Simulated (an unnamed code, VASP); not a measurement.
# ZrTeSe in two plane-wave programs, part 2 of 2

One calculation is typed for both programs; each brings its own data sets. How far apart do they land? Of the first pair: The structure shown is the start of the unnamed-code relaxation below; VASP solves that cell, so the two are compared at the walk's first step.

VASP 6.6.1 and the unnamed code.

So far. Step 3 (VASP: single point, PBE, start cell, pair 1): The run ends at a pressure of 0.03 GPa, with forces up to 0.045 eV/Å. Step 6 (VASP: single point, PBE, relaxed cell, pair 2): The run ends at a pressure of 0.00 GPa, with forces up to 0.016 eV/Å.

## (7) Comparison

What differs besides the data sets and the points named for the pairs above, as far as they apply: the data sets hold 44 valence electrons in the unnamed code (on its default PAW (the set named soft_2) files) and 24 in VASP. Total energies have different zeros and are not compared.

The largest component of a force difference here is 17 meV/Å. Where the cell holds vacuum, a pressure given here is an average over it and none of the material.

## (8) VASP: zone-centre phonons, PBE

Second derivatives magnify differences that forces hide, and they need a tight electronic threshold.

Input file INCAR:

```
SYSTEM = ZrTeSe
PREC = Accurate
ENCUT = 500
EDIFF = 1E-08
NELM = 120
ISMEAR = 1
SIGMA = 0.15
LREAL = .FALSE.
ALGO = Normal
GGA = PE
NBANDS = 18
LASPH = .TRUE.
LORBIT = 11
LWAVE = .FALSE.
LCHARG = .FALSE.
ISIF = 2
LDIPOL = .TRUE.
IDIPOL = 3
DIPOL = 0.5 0.5 0.332
LVHAR = .TRUE.
IBRION = 8
GGA_COMPAT = .FALSE.
NELMDL = -8
KPAR = 2
```

Input file POSCAR:

```
ZrTeSe
1.0
    3.8904853161      0.0000000000      0.0000000000
   -1.9452426580      3.3692591168      0.0000000000
    0.0000000000      0.0000000000     30.0000000000
Zr Se Te
1 1 1
Direct
    0.0000000000      0.0000000000      0.3367333867
    0.3333333333      0.6666666667      0.3860326785
    0.6666666667      0.3333333333      0.2739006014
```

Input file KPOINTS:

```
Automatic mesh
0
Gamma
12 12 1
0 0 0
```

Potentials, in the order of the species: Zr_sv, Se and Te (PBE family, release 64).

Launch:

```sh
> mpirun -np 2 vasp_std
```

Numbers of over 12 decimals in the logs are rounded to 6 here.

Log:

```text
[... set-up lines as in an earlier step ...]
 entering main loop
       N       E                     dE             d eps       ncg     rms          rms(c)
DAV:   1     0.168614501409E+03    0.16861E+03   -0.92588E+03   860   0.914E+02
DAV:   2    -0.135318648788E+00   -0.16875E+03   -0.16547E+03   978   0.204E+02
DAV:   3    -0.188907838381E+02   -0.18755E+02   -0.18705E+02  1224   0.655E+01
DAV:   4    -0.199035610517E+02   -0.10128E+01   -0.10112E+01  1056   0.121E+01
[...]
DAV:  28    -0.185279622382E+02   -0.15957E-06    0.14716E-10   660   0.814E-05    0.198E-05
DAV:  29    -0.185279622630E+02   -0.24833E-07    0.98560E-10   632   0.347E-05    0.176E-05
DAV:  30    -0.185279622707E+02   -0.77066E-08    0.10734E-09   530   0.150E-05
   1 F= -.18527962E+02 E0= -.18528063E+02  d E =0.303252E-03
 Linear response reoptimize wavefunctions to high precision
DAV:   1    -0.185279622777E+02   -0.70022E-08    0.10763E-09   612   0.158E-05
DAV:   2    -0.185279622777E+02   -0.27285E-11    0.10823E-09   514   0.344E-06
[...]
RMM:  14    -0.432903371435E-01   -0.19430E-07    0.14968E-07  7179   0.841E-05    0.178E-05
RMM:  15    -0.432903822027E-01   -0.45059E-07   -0.89930E-08  6453   0.552E-05    0.194E-06
RMM:  16    -0.432903840726E-01   -0.18699E-08    0.59825E-08  7001   0.334E-05    0.292E-06
 first order change of Fermi-energy   0.29721E-03
 force on displaced ion       3 direction 1 :  -2.440   0.000  -0.001
 Linear response progress:
  Degree of freedom:   6/  6
       N       E                     dE             d eps       ncg     rms          rms(c)
RMM:   1    -0.884955795428E-01   -0.88496E-01   -0.39784E-02  1772   0.115E+00
RMM:   2    -0.740850724189E-01    0.14411E-01   -0.76402E-03  1395   0.404E-01    0.239E-01
RMM:   3    -0.715499590118E-01    0.25351E-02   -0.74519E-03  1271   0.266E-01    0.108E-01
RMM:   4    -0.710858427598E-01    0.46412E-03   -0.52544E-04  1234   0.112E-01    0.752E-02
[...]
RMM:  24    -0.714844432246E-01   -0.66437E-07   -0.85682E-09  1535   0.833E-06    0.250E-06
RMM:  25    -0.714844701388E-01   -0.26914E-07   -0.23117E-08  1477   0.686E-06    0.407E-07
RMM:  26    -0.714844751218E-01   -0.49830E-08   -0.10074E-08  1257   0.575E-06    0.232E-07
 first order change of Fermi-energy  -0.41878E+00
 force on displaced ion       3 direction 3 :   0.000   0.000  -2.045
 Linear response finished
```

From OUTCAR (step 8):

```text
  Total        0.0296085      0.0296085      0.0413650      0.0000000      0.0000000     -0.0000000
  in kB        0.1206334      0.1206334      0.1685327      0.0000000      0.0000000     -0.0000000
  external PRESSURE =       0.1365998 kB  Pullay stress =       0.0000000 kB

 POSITION                                       TOTAL-FORCE (eV/Angst)
 -----------------------------------------------------------------------------------
      0.00000      0.00000     10.10200        -0.000000      0.000000     -0.000848
     -0.00000      2.24617     11.58098         0.000000     -0.000000      0.015623
      1.94524      1.12309      8.21702         0.000000     -0.000000     -0.014775
 -----------------------------------------------------------------------------------
    total drift:                               -0.000000      0.000000      0.000022

[... 1 part as in an earlier step ...]

[... 1 further part left out ...]
```

Energies printed during the response cycles are not total energies of the cell.

## (9) the unnamed code: zone-centre phonons, PBE

The same cell, functional, mesh and smearing now go to the unnamed code, which takes its cutoff from its data sets.

The cell is taken from a series of runs on this material, whose earlier steps may have relaxed, scaled, displaced or heated it; both programs get it as it stands.

Input file input.yaml:

```yaml
crystal:
  lattice:
    - [3.8904853161, 0.0, 0.0]
    - [-1.945242658, 3.3692591168, 0.0]
    - [0.0, 0.0, 30.0]
  atoms:
    - { symbol: Zr, position: [0.0, 0.0, 0.3367333867] }
    - { symbol: Se, position: [0.3333333333, 0.6666666667, 0.3860326785] }
    - { symbol: Te, position: [0.6666666667, 0.3333333333, 0.2739006014] }
  periodic: [true, true, false]
kpoints:
  mp_grid: { grid: [12, 12, 1] }
hamiltonian:
  xc: pbe
scf:
  occupations: { method: methfessel_paxton, width: 0.15 }
output:
  eigenvalues: true
phonons:
  method: dfpt
```

Launch:

```sh
> dft run input.yaml --threads 8 --pin off --max-ram 14336MiB --backend cpu --events-out ev --progress --plain --runs-dir out
```

Log:

```text
[...]
Crystal: 3 atoms, lattice volume = 393.242 Å³
Basis set: ecut = 420 eV, 7805 PW (Γ), exchange–correlation on 54×54×432 points (8 copies of the dense FFT grid, shifted against one another)
Bands: 27, of which v1, the nominal top of the filled ones, is band 22 counted from 1 (21 counted from 0)
Symmetry: 6 space group operations
k-points: 43 of 144 (irreducible under 2 space group operations, time reversal used)
[...]
ASR residual: 5.235e-5 → 0.000e0 eV/Å²; symmetrization residual: 5.247e-5 eV/Å²
  ASR residual per site (eV/Å²): 4.19e-5 1.06e-5 5.24e-5
  Γ frequencies (cm⁻¹): 0.00 0.00 0.00 93.27 93.27 141.73 141.73 155.40 236.10
  non-analytic LO–TO correction: not included (Born effective charges unavailable; polar crystals: no LO–TO splitting at Γ)
[key lines of the parts left out:]
SCF converged after 13 iterations
Free energy (F): -16636.237777 eV
Fermi energy:    -4.900146 eV
```

The job ended after 48 s (8 threads of Arm Neoverse V2, shared host; peak memory 2.3 GiB).

## (10) Side by side

What differs besides the data sets and the points named for the pairs above, as far as they apply: the data sets hold 44 valence electrons in the unnamed code (on its default PAW (the set named soft_2) files) and 24 in VASP; the cutoff is 420 eV in the unnamed code and 500 eV in VASP. Total energies have different zeros and are not compared.

The two programs side by side:

```
                              quantity  unnamed   VASP  difference
frequency 1 of the sorted lists (cm⁻¹)     0.0  -140.5      +140.5
```

That frequency is where the two lists differ most. Here are all the zone-centre modes by rising frequency (cm⁻¹; imaginary ones negative). Three are rigid translations and should lie at zero:

```
program                                                       modes
 unnamed      0.0, 0.0, 0.0, 93.3, 93.3, 141.7, 141.7, 155.4, 236.1
   VASP  -140.5, -0.2, -0.2, 93.5, 93.5, 142.5, 142.5, 154.8, 336.4
```

Not compared: the zone-centre modes one by one (VASP has an acoustic mode far from zero). Where the cell holds vacuum, a pressure given here is an average over it and none of the material.

## (11) What the set-up changes

Further runs change the set-up of one program: the unnamed code's method, potentials or start, or VASP's data sets, cutoff or form of LDA. The table gives that difference for each run.

```
                                                                  run  frequency 1 of the sorted lists (cm⁻¹)
                                                             as above                                     141
VASP with the data sets Zr_sv, Se and Te_sv_GW and a cutoff of 600 eV                                     271
```

## (12) Summary of results

* r.m.s. force difference (single point, PBE, start cell, pair 1): 7.6 meV/Å
* r.m.s. force difference (single point, PBE, relaxed cell, pair 2): 7.6 meV/Å
* difference in frequency 1 of the sorted lists (zone-centre phonons, PBE): 141 cm⁻¹

What this shows: The r.m.s. force difference is 7.6 meV/Å (single point, PBE, start cell, pair 1), within the 12 meV/Å picked in this series as the mark of a large difference. The data sets hold unlike numbers of valence electrons (44 in the unnamed code and 24 in VASP), so part of the differences may come from the potentials. Zone-centre phonons, PBE, VASP with the data sets Zr_sv, Se and Te_sv_GW and a cutoff of 600 eV: the difference in frequency 1 of the sorted lists goes from 141 to 271 cm⁻¹. How closely two codes agree says nothing of how well the functional describes the real material.

## Going back: the dipole correction in a response run

The input of VASP's phonon run in step 8 combines linear response (IBRION = 8) with the dipole correction (LDIPOL). VASP doesn't warn of that, but in this version the combination can spoil the modes that move atoms along the normal. The modes show it: a free slab can be moved in any direction at no cost, so three of them must be zero, yet only two lie within 10 cm⁻¹ of zero.

The rerun leaves the dipole correction out. Changes to INCAR:

```diff
-LDIPOL = .TRUE.
-IDIPOL = 3
-DIPOL = 0.5 0.5 0.332
-LVHAR = .TRUE.
-KPAR = 2
+KPAR = 8
```

KPAR shares the k points among the ranks. Before and after:

| run | LDIPOL |
| --- | --- |
| first run | on |
| rerun | off |
| finite displacements | on |

The modes in cm⁻¹, with imaginary ones negative and each column sorted, so that a row need not be the same vibration throughout:

| no. | first run | rerun | finite displacements | unnamed code, unchanged |
| --- | --- | --- | --- | --- |
| 1 | -140.5 | 0.0 | 0.0 | 0.0 |
| 2 | -0.2 | 0.0 | 0.0 | 0.0 |
| 3 | -0.2 | 0.0 | 0.0 | 0.0 |
| 4 | 93.5 | 93.4 | 93.4 | 93.3 |
| 5 | 93.5 | 93.4 | 93.4 | 93.3 |
| 6 | 142.5 | 142.3 | 142.3 | 141.7 |
| 7 | 142.5 | 142.3 | 142.3 | 141.7 |
| 8 | 154.8 | 155.6 | 155.5 | 155.4 |
| 9 | 336.4 | 236.1 | 236.4 | 236.1 |

Finite displacements (IBRION = 6) are an independent check, and do work with the dipole correction. Row by row, the rerun and that check differ by at most 0.3 cm⁻¹. The first run was on 2 MPI ranks of Intel Xeon 6975P-C (Granite Rapids), shared host. The new runs used another build of VASP 6.6.1, on 8 MPI ranks of AMD EPYC (Zen 4) in a virtual machine, shared host.

The same test was made on these other runs of the study (modes are numbered from the lowest):

| run | quantity | first | rerun |
| --- | --- | --- | --- |
| PBE phonon run, Zr_sv + Se + Te_sv_GW | mode 1 (cm⁻¹) | -270.8 | -2.0 |
|  | mode 9 (cm⁻¹) | 413.9 | 236.5 |

The run with the data sets Zr_sv, Se and Te_sv_GW had the dipole correction on too, so the difference in frequency given for it above doesn't measure what the data sets change. Row by row, its rerun and the unnamed code differ by at most 2.2 cm⁻¹.

Row by row, the first run and the rerun differ most at no. 1 (-140.5 against 0.0 cm⁻¹) and no. 9 (336.4 against 236.1 cm⁻¹). Row by row, the rerun and the unnamed code differ by at most 0.6 cm⁻¹. The new values replace the first ones. Whatever else rests on the first run is still printed as it gave it, and may be off too.

[Lines on the potential files, build, host, timing and source positions are cut from VASP's logs without a mark.]

[Logs are printed without paths, hosts, clocks, repeated set-up lines and the standing remarks that a program may print on its own settings, such as how far it seeks lower states.]

[Hosts, paths, dates, database ids (printed as entryN), source tags and the programs' standing remarks are cut or masked in the printed files.]

[VASP runs that did not converge can be left out without a line of their own.]
